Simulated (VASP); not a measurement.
The system is MgO.

```
Mg O
1.0
     0.00000    3.55391    2.95471
     2.03791    0.00000    2.95471
     2.03791    3.55391    0.00000
Mg O
2 2
Cartesian
  2.0379 1.7770 2.7061
  2.0379 5.3309 2.7061
  2.7172 3.5539 1.9698
  1.3586 3.5539 1.9698
```

| Item | Value |
| --- | --- |
| Program | VASP 6.6.1 |
| Task | relaxation of cell and atoms |
| Functional | PBE |
| Potentials or basis | VASP PAW PBE potentials, release 64 (Mg_sv, O) |
| Cutoff | 600 eV |
| k mesh | 6 × 6 × 6 |
| Occupations | gaussian, width 0.1 eV |
| Spin | no spin polarisation |

At the start: pressure 47.8 GPa; volume 10.70 Å³/atom.

Question: How do energy, volume and symmetry change on relaxing?

Answer: Over 36 steps the energy falls by 2560.2 meV/atom and the volume is 12.31 Å³/atom (+15.0 %); space group Pmmm (No. 47, to 0.05 Å).

Step by step:
```tsv
step	energy change (eV)	largest force (eV/Å)	pressure (GPa)	volume (Å³)
1	0.0000	5.3820	47.77	42.80
2	-3.8597	1.0900	-41.92	64.19
3	-4.8577	2.1144	-18.68	56.99
4	-7.1273	1.0900	-53.67	52.00
5	-7.7528	1.0326	-43.99	53.82
6	-9.0115	1.6176	-7.74	43.33
7	-9.1947	1.1745	-20.00	45.66
8	-9.8175	0.7035	-0.36	43.66
9	-9.8180	0.7154	-0.78	43.71
10	-9.8483	0.5280	-0.36	43.55
11	-9.8726	0.4420	0.84	43.21
12	-9.8853	0.3779	0.89	43.30
13	-9.9139	0.2418	0.89	43.59
14	-9.9291	0.4797	0.40	44.16
15	-9.9330	0.4951	0.55	44.20
16	-9.9443	0.5425	1.00	44.30
17	-9.9656	0.6423	1.83	44.52
18	-10.0024	0.8554	3.17	44.95
19	-10.0488	1.3041	4.52	45.82
20	-10.1045	1.0186	3.54	46.42
21	-10.1846	0.5424	0.55	48.24
22	-10.1849	0.5926	0.31	48.40
23	-10.2052	0.5047	0.20	48.64
24	-10.2242	0.2362	-0.13	49.35
25	-10.2254	0.2902	-0.06	49.21
26	-10.2305	0.1767	0.24	49.23
27	-10.2324	0.1794	0.57	49.25
28	-10.2354	0.1130	-0.61	49.42
29	-10.2355	0.0993	-0.95	49.47
30	-10.2374	0.0823	-0.19	49.29
31	-10.2375	0.1054	0.09	49.23
32	-10.2384	0.0768	0.13	49.21
33	-10.2398	0.0969	0.23	49.16
34	-10.2399	0.1157	0.27	49.14
35	-10.2405	0.0728	0.13	49.17
36	-10.2409	0.0127	-0.08	49.23
```

Final structure:
```
CELL_PARAMETERS angstrom
0.00000 2.85069 3.28603
2.62747 0.00000 3.28603
2.62747 2.85069 0.00000
ATOMIC_POSITIONS crystal
Mg 0.14541 0.64577 0.35423
Mg 0.64577 0.14541 0.85459
O 0.14587 0.64549 0.85413
O 0.64549 0.14587 0.35451
```

Caveat: the cutoff is under 1.25 times the usual one of these potentials, so pressure, stress and relaxed cells hold a basis-set (Pulay) error; the volume moved by over 15 % at a fixed basis, so the end points are rough.

Refining the calculation:

There is a fault in the input of the VASP run above. ENCUT = 600 eV leaves little margin over the default cutoff (ENMAX) of the Mg_sv potential. An incomplete basis shows most in the stress, where it acts as a false pressure (Pulay stress), and so also in a relaxed cell. The usual choice for stresses is about 1.3 times the largest ENMAX.

The run was repeated with this line in the INCAR, and nothing else changed:

```
ENCUT = 650
```

|  | first run | second run |
| --- | --- | --- |
| relaxed volume per atom (Å³) | 12.31 | 12.95 |
| relaxed length of the first cell vector (Å) | 4.350 | 4.432 |
| relaxed length of the second cell vector (Å) | 4.207 | 4.328 |
| relaxed length of the third cell vector (Å) | 3.877 | 3.907 |

With the change the relaxed volume per atom grows by 0.64 Å³ (5.2 %). As far as this setting goes, the second run's values are the better ones. But the second run ends far from its input cell, whose plane waves it kept, so it should be relaxed again from there. The other settings and the input cell are as before, and weren't tested.

Both runs used VASP 6.6.1, the later one in a build with local bug fixes that don't change this comparison. The second took 18 min on one core of an Intel Xeon Platinum 8375C, on a shared host.

The run was started with:

```sh
cat potpaw_PBE.64/Mg_sv/POTCAR potpaw_PBE.64/O/POTCAR > POTCAR
mpirun -np 1 vasp_std > vasp.out
```
